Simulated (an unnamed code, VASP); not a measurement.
# GaAs: VASP beside the unnamed code, part 2 of 3

Wanted: the spread between two codes on one cell, functional and k mesh. The cell is taken from a series of runs on this material, whose earlier steps may have relaxed, scaled, displaced or heated it; both programs get it as it stands.

VASP 6.6.1 and the unnamed code.

So far: Set-up; the unnamed code: zone-centre phonons, LDA.

## 3. VASP: zone-centre phonons, LDA

Level of this step: LDA; plane waves and PAW (Ga_d, As) (VASP).

The same cell, functional (in two slightly different forms) and mesh now go to VASP, with its own data sets.

Lines of VASP's logs that name or quote its potential files are left out.

Contents of INCAR:

```
SYSTEM = GaAs
PREC = Accurate
ENCUT = 500
EDIFF = 1E-08
NELM = 120
ISMEAR = 0
SIGMA = 0.01
LREAL = .FALSE.
ALGO = Normal
GGA = CA
NBANDS = 44
LORBIT = 11
LWAVE = .FALSE.
LCHARG = .FALSE.
ISIF = 2
IBRION = 8
LEPSILON = .TRUE.
LASPH = .TRUE.
GGA_COMPAT = .FALSE.
EFERMI = MIDGAP
KPAR = 2
```

Contents of POSCAR:

```
GaAs
1.0
    5.6028064624      0.0000000000      0.0000000000
    0.0000000000      5.6028064624      0.0000000000
    0.0000000000      0.0000000000      5.6028064624
Ga As
4 4
Direct
    0.0000000000      0.0000000000      0.0000000000
    0.5000000000      0.5000000000      0.0000000000
    0.5000000000      0.0000000000      0.5000000000
    0.0000000000      0.5000000000      0.5000000000
    0.2500000000      0.2500000000      0.2500000000
    0.7500000000      0.7500000000      0.2500000000
    0.7500000000      0.2500000000      0.7500000000
    0.2500000000      0.7500000000      0.7500000000
```

Contents of KPOINTS:

```
Automatic mesh
0
Gamma
6 6 6
0 0 0
```

The projector-augmented-wave data sets are Ga_d and As (LDA family, release 64).

On the command line:

```bash
mpirun -np 2 vasp_std
```

Log:

```text
[banner, memory and clock lines left out]
running    2 mpi-ranks, on    1 nodes
 distrk:  each k-point on    1 cores,    2 groups
 distr:  one band on    1 cores,    1 groups

 POSCAR found type information on POSCAR GaAs
 POSCAR found :  2 types and       8 ions
 LDA part: xc-table for (Slater(with rela. corr.)+CA(PZ))
 , standard interpolation
 POSCAR, INCAR and KPOINTS ok, starting setup
 FFT: planning ... GRIDC
 FFT: planning ... GRID_SOFT
 FFT: planning ... GRID
 WAVECAR not read
 entering main loop
       N       E                     dE             d eps       ncg     rms          rms(c)
DAV:   1     0.613767965717E+03    0.61377E+03   -0.32640E+04  1852   0.229E+03
DAV:   2     0.626068263829E+02   -0.55116E+03   -0.53590E+03  1896   0.571E+02
DAV:   3    -0.335957529992E+02   -0.96203E+02   -0.93239E+02  2076   0.172E+02
DAV:   4    -0.393494160536E+02   -0.57537E+01   -0.57116E+01  2164   0.415E+01
DAV:   5    -0.395005098799E+02   -0.15109E+00   -0.15057E+00  2140   0.677E+00    0.630E+00
DAV:   6    -0.387424259224E+02    0.75808E+00   -0.11668E+00  2404   0.121E+01    0.354E+00
DAV:   7    -0.385748662725E+02    0.16756E+00   -0.62019E-01  2056   0.335E+00    0.913E-01
DAV:   8    -0.385676276976E+02    0.72386E-02   -0.10871E-01  2080   0.336E+00    0.263E-01
DAV:   9    -0.385670042104E+02    0.62349E-03   -0.11587E-02  2144   0.139E+00    0.982E-02
DAV:  10    -0.385671046247E+02   -0.10041E-03   -0.22334E-03  2068   0.342E-01    0.515E-02
DAV:  11    -0.385671604742E+02   -0.55849E-04   -0.31789E-04  2576   0.892E-02    0.222E-02
DAV:  12    -0.385671476233E+02    0.12851E-04   -0.30446E-05  1928   0.247E-02    0.160E-02
DAV:  13    -0.385671497258E+02   -0.21025E-05   -0.12234E-05  2020   0.157E-02    0.127E-02
DAV:  14    -0.385671473959E+02    0.23299E-05   -0.81458E-06  1908   0.906E-03    0.973E-04
DAV:  15    -0.385671474701E+02   -0.74229E-07   -0.79298E-07  2148   0.363E-03    0.528E-04
DAV:  16    -0.385671474694E+02    0.69485E-09   -0.24085E-08  1584   0.766E-04
   1 F= -.38567147E+02 E0= -.38567147E+02  d E =0.000000E+00
 Linear response reoptimize wavefunctions to high precision
DAV:   1    -0.385671474664E+02    0.30250E-08   -0.10558E-08  1440   0.466E-04
DAV:   2    -0.385671474665E+02   -0.17280E-09   -0.11611E-09  1024   0.209E-04
DAV:   3    -0.385671474665E+02    0.70941E-10   -0.23025E-10  1028   0.117E-04
 Linear response G [H, r] |phi>, progress :
  Direction:   1
       N       E                     dE             d eps       ncg     rms
RMM:   1    -0.154746926223E+03   -0.15475E+03    0.95827E+02  2221   0.308E+02
RMM:   2    -0.181381813065E+03   -0.26635E+02   -0.32098E+02  3260   0.535E+01
RMM:   3    -0.193087279338E+03   -0.11705E+02   -0.47140E+01  3286   0.151E+01
RMM:   4    -0.194091880791E+03   -0.10046E+01   -0.40143E+00  3474   0.480E+00
RMM:   5    -0.194160597857E+03   -0.68717E-01   -0.51592E-01  3428   0.147E+00
RMM:   6    -0.194172267643E+03   -0.11670E-01   -0.78766E-02  3609   0.566E-01
RMM:   7    -0.194174115834E+03   -0.18482E-02   -0.19322E-02  3747   0.224E-01
RMM:   8    -0.194174561300E+03   -0.44547E-03   -0.36726E-03  3863   0.104E-01
RMM:   9    -0.194174641158E+03   -0.79859E-04   -0.12942E-03  3903   0.536E-02
RMM:  10    -0.194174656227E+03   -0.15068E-04   -0.40173E-04  3910   0.330E-02
RMM:  11    -0.194174676958E+03   -0.20731E-04   -0.42322E-04  3823   0.237E-02
RMM:  12    -0.194174677293E+03   -0.33537E-06   -0.35217E-04  3673   0.197E-02
RMM:  13    -0.194174679171E+03   -0.18784E-05   -0.35703E-04  3538   0.180E-02
RMM:  14    -0.194174681539E+03   -0.23677E-05   -0.37564E-04  3490   0.173E-02
RMM:  15    -0.194174681667E+03   -0.12817E-06   -0.37282E-04  3451   0.169E-02
RMM:  16    -0.194174678015E+03    0.36521E-05   -0.33540E-04  3449   0.167E-02
 Linear response G [H, r] |phi>, progress :
  Direction:   2
       N       E                     dE             d eps       ncg     rms
RMM:   1    -0.160773830423E+03   -0.16077E+03    0.95536E+02  2194   0.314E+02
RMM:   2    -0.203388155653E+03   -0.42614E+02   -0.33114E+02  3247   0.558E+01
RMM:   3    -0.212383088318E+03   -0.89949E+01   -0.45674E+01  3287   0.154E+01
RMM:   4    -0.213567810400E+03   -0.11847E+01   -0.37126E+00  3496   0.484E+00
RMM:   5    -0.213644229129E+03   -0.76419E-01   -0.33034E-01  3436   0.142E+00
RMM:   6    -0.213672372121E+03   -0.28143E-01   -0.92612E-02  3671   0.559E-01
RMM:   7    -0.213673726418E+03   -0.13543E-02   -0.19824E-02  3826   0.221E-01
RMM:   8    -0.213673532484E+03    0.19393E-03   -0.16476E-03  4010   0.104E-01
RMM:   9    -0.213673015728E+03    0.51676E-03    0.61850E-03  4075   0.528E-02
RMM:  10    -0.213673821924E+03   -0.80620E-03   -0.11830E-03  4034   0.319E-02
RMM:  11    -0.213673675233E+03    0.14669E-03    0.44084E-04  3979   0.221E-02
RMM:  12    -0.213673778242E+03   -0.10301E-03   -0.53644E-04  3870   0.182E-02
RMM:  13    -0.213673778935E+03   -0.69337E-06   -0.53430E-04  3795   0.163E-02
[...]
RMM:   7    -0.913223929202E+01   -0.73224E-05   -0.95878E-05  3445   0.988E-03
RMM:   8    -0.913224055578E+01   -0.12638E-05   -0.52203E-05  3405   0.424E-03
RMM:   9    -0.913224081791E+01   -0.26213E-06   -0.45597E-05  3200   0.191E-03
RMM:  10    -0.913224073852E+01    0.79391E-07   -0.43994E-05  3045   0.118E-03
[...]
RMM:   8    -0.101912988515E+02    0.18982E-03   -0.79236E-05  8870   0.262E-02    0.313E-03
RMM:   9    -0.101916689269E+02   -0.37008E-03   -0.20337E-05  8673   0.809E-03    0.164E-03
RMM:  10    -0.101914120533E+02    0.25687E-03    0.31731E-06  8884   0.380E-03    0.287E-04
RMM:  11    -0.101913928870E+02    0.19166E-04   -0.13847E-05  8345   0.166E-03    0.162E-04
RMM:  12    -0.101913947960E+02   -0.19090E-05   -0.34489E-05  8858   0.914E-04    0.462E-05
RMM:  13    -0.101913949129E+02   -0.11694E-06   -0.48541E-05  7963   0.655E-04    0.199E-05
RMM:  14    -0.101913967212E+02   -0.18083E-05   -0.37498E-05  6443   0.573E-04    0.102E-05
RMM:  15    -0.101913961697E+02    0.55145E-06   -0.74598E-05  5339   0.545E-04    0.687E-06
 change of polarisation eV/A/(eV/A) component  2 :    -1.320    19.670    -2.457
 dielectric tensor                  component  2 :    -1.358    21.237    -2.528
 Linear response to external field, progress :
  Direction:   3
       N       E                     dE             d eps       ncg     rms          rms(c)
RMM:   1    -0.110735020322E+01   -0.11074E+01    0.22391E+01  5063   0.112E+01
RMM:   2    -0.100163441543E+02   -0.89090E+01   -0.82322E-01  8177   0.279E+00    0.348E+00
RMM:   3    -0.999128579572E+01    0.25058E-01   -0.30433E-01  8238   0.160E+00    0.204E+00
RMM:   4    -0.101830846298E+02   -0.19180E+00   -0.25378E-01  8143   0.187E+00    0.229E-01
RMM:   5    -0.101713452509E+02    0.11739E-01   -0.22613E-02  8254   0.552E-01    0.917E-02
RMM:   6    -0.101864768931E+02   -0.15132E-01   -0.24062E-03  8748   0.178E-01    0.378E-02
RMM:   7    -0.101915864191E+02   -0.51095E-02   -0.46889E-04  8452   0.771E-02    0.176E-02
RMM:   8    -0.101913227778E+02    0.26364E-03   -0.67383E-05  8835   0.267E-02    0.305E-03
RMM:   9    -0.101917104549E+02   -0.38768E-03   -0.25670E-05  8693   0.825E-03    0.166E-03
RMM:  10    -0.101914661175E+02    0.24434E-03   -0.21174E-05  8865   0.383E-03    0.299E-04
RMM:  11    -0.101914468259E+02    0.19292E-04   -0.23537E-05  8376   0.168E-03    0.144E-04
RMM:  12    -0.101914458075E+02    0.10184E-05   -0.22717E-05  8859   0.915E-04    0.511E-05
RMM:  13    -0.101914462676E+02   -0.46008E-06   -0.54415E-05  7938   0.655E-04    0.191E-05
RMM:  14    -0.101914482914E+02   -0.20239E-05   -0.35118E-05  6302   0.571E-04    0.121E-05
RMM:  15    -0.101914478540E+02    0.43740E-06   -0.63704E-05  5347   0.545E-04    0.622E-06
 change of polarisation eV/A/(eV/A) component  3 :     0.231    -3.801    19.670
 dielectric tensor                  component  3 :     0.238    -3.910    21.238
 Linear response DOF=           2
 Linear response progress:
  Degree of freedom:   1/  2
       N       E                     dE             d eps       ncg     rms          rms(c)
RMM:   1    -0.171484903618E+00   -0.17148E+00    0.12268E-01  6201   0.579E+00
RMM:   2    -0.170116050372E+00    0.13689E-02   -0.45046E-02  8100   0.101E+00    0.509E-02
RMM:   3    -0.169781864760E+00    0.33419E-03   -0.76548E-03  8561   0.323E-01    0.344E-02
RMM:   4    -0.169665692857E+00    0.11617E-03   -0.20622E-03  9065   0.118E-01    0.177E-02
RMM:   5    -0.169573332135E+00    0.92361E-04   -0.25662E-04  9151   0.380E-02    0.438E-03
RMM:   6    -0.169568767595E+00    0.45645E-05   -0.17573E-04  8916   0.147E-02    0.137E-03
RMM:   7    -0.169561051428E+00    0.77162E-05   -0.87722E-05  9099   0.636E-03    0.288E-04
RMM:   8    -0.169556817356E+00    0.42341E-05   -0.30538E-05  9102   0.281E-03    0.132E-04
RMM:   9    -0.169557138051E+00   -0.32069E-06   -0.25592E-05  8997   0.140E-03    0.560E-05
RMM:  10    -0.169555788580E+00    0.13495E-05   -0.12330E-05  9076   0.740E-04    0.233E-05
RMM:  11    -0.169555224154E+00    0.56443E-06   -0.60744E-06  9044   0.419E-04    0.118E-05
RMM:  12    -0.169554854550E+00    0.36960E-06   -0.19910E-06  9221   0.272E-04    0.617E-06
RMM:  13    -0.169554719772E+00    0.13478E-06   -0.76195E-07  8869   0.202E-04    0.248E-06
RMM:  14    -0.169554742365E+00   -0.22593E-07   -0.75106E-07  9538   0.166E-04    0.840E-07
RMM:  15    -0.169554663166E+00    0.79199E-07    0.14733E-07  9853   0.149E-04    0.475E-07
RMM:  16    -0.169554647866E+00    0.15300E-07    0.32283E-07 10078   0.141E-04    0.385E-07
RMM:  17    -0.169554637054E+00    0.10812E-07    0.40625E-07  9885   0.137E-04    0.190E-07
RMM:  18    -0.169554620081E+00    0.16973E-07    0.60498E-07  9628   0.135E-04    0.682E-08
 first order change of Fermi-energy   0.11423E-02
 force on displaced ion       1 direction 1 : -10.065  -0.000  -0.000
 Born effective charge ion    1 direction 1 :   2.042   0.000   0.000
 Linear response progress:
  Degree of freedom:   2/  2
       N       E                     dE             d eps       ncg     rms          rms(c)
RMM:   1    -0.540876843031E-01   -0.54088E-01    0.60755E-02 12709   0.113E+00
RMM:   2    -0.507337124799E-01    0.33540E-02   -0.10409E-02  7795   0.516E-01    0.722E-02
RMM:   3    -0.505449960174E-01    0.18872E-03   -0.15845E-03  7893   0.219E-01    0.404E-02
RMM:   4    -0.505702090267E-01   -0.25213E-04   -0.45081E-04  8752   0.744E-02    0.926E-03
RMM:   5    -0.505750937748E-01   -0.48847E-05   -0.56048E-05  8724   0.292E-02    0.342E-03
RMM:   6    -0.505674971031E-01    0.75967E-05   -0.28754E-05  8763   0.106E-02    0.904E-04
RMM:   7    -0.505667553799E-01    0.74172E-06   -0.25883E-05  8412   0.421E-03    0.442E-04
RMM:   8    -0.505650509587E-01    0.17044E-05   -0.86480E-06  8816   0.174E-03    0.614E-05
RMM:   9    -0.505642239588E-01    0.82700E-06   -0.33906E-06  8459   0.608E-04    0.393E-05
RMM:  10    -0.505637621557E-01    0.46180E-06   -0.14094E-06  9004   0.292E-04    0.140E-05
RMM:  11    -0.505637410998E-01    0.21056E-07   -0.64168E-07  9052   0.152E-04    0.524E-06
RMM:  12    -0.505636998849E-01    0.41215E-07   -0.28366E-07  9307   0.999E-05    0.238E-06
RMM:  13    -0.505636971506E-01    0.27343E-08   -0.19502E-07  9162   0.818E-05    0.131E-06
RMM:  14    -0.505636955611E-01    0.15895E-08   -0.13240E-07  9042   0.745E-05    0.380E-07
RMM:  15    -0.505636976484E-01   -0.20873E-08   -0.38046E-07  7932   0.718E-05    0.188E-07
RMM:  16    -0.505637000969E-01   -0.24485E-08    0.44224E-08  6964   0.710E-05    0.107E-07
 first order change of Fermi-energy  -0.11466E-02
 force on displaced ion       5 direction 1 : -11.263  -0.000  -0.000
 Born effective charge ion    5 direction 1 :  -2.136   0.000   0.000
 Born effective charges drift removed
 Linear response finished
```

## Correction: too coarse a k mesh for the dielectric tensor

The dielectric tensor of VASP's phonon run in step 3 comes from a 6×6×6 mesh. It converges far more slowly with the k mesh than the energy does, because the transitions with the least energy weigh most and often lie in a small part of the zone. VASP doesn't warn of that, so only denser meshes can show it.

The rerun has a denser mesh (without the modes, to save time). Changes to INCAR:

```diff
-IBRION = 8
-KPAR = 2
```

KPOINTS:

```
Automatic mesh
0
Gamma
24 24 24
0 0 0
```

VASP rounds the bands to 48 for these ranks. The runs side by side:

| run | k mesh | ε∞ xx |
| --- | --- | --- |
| first run | 6×6×6 | 21.237 |
| the same again | 6×6×6 | 21.237 |
| test | 9×9×9 | 15.591 |
| test | 12×12×12 | 14.371 |
| test | 18×18×18 | 13.852 |
| rerun | 24×24×24 | 13.764 |

The last step of the series changes these results by at most 0.088 in ε∞, which is about how well the rerun is converged in this setting. The first run was on 2 MPI ranks of Intel Xeon Platinum 8259CL at 2.50GHz (Skylake/Cascade Lake), shared host. The new runs used another build of VASP 6.6.1, and the rerun was on 8 MPI ranks of AMD EPYC (Zen 5) in a virtual machine, shared host.

ε∞ xx goes from 21.237 to 13.764 (-35.2 %). The new values replace the first ones. The other numbers above are still those of the first settings.

[end of part 2 of 3]

[Lines on the potential files, build, host, timing and source positions are cut from VASP's logs without a mark.]

[Logs are printed without paths, hosts, clocks, repeated set-up lines and the standing remarks that a program may print on its own settings, such as how far it seeks lower states.]

[Hosts, paths, dates, database ids (printed as entryN), source tags and the programs' standing remarks are cut or masked in the printed files.]

[VASP runs that did not converge can be left out without a line of their own.]
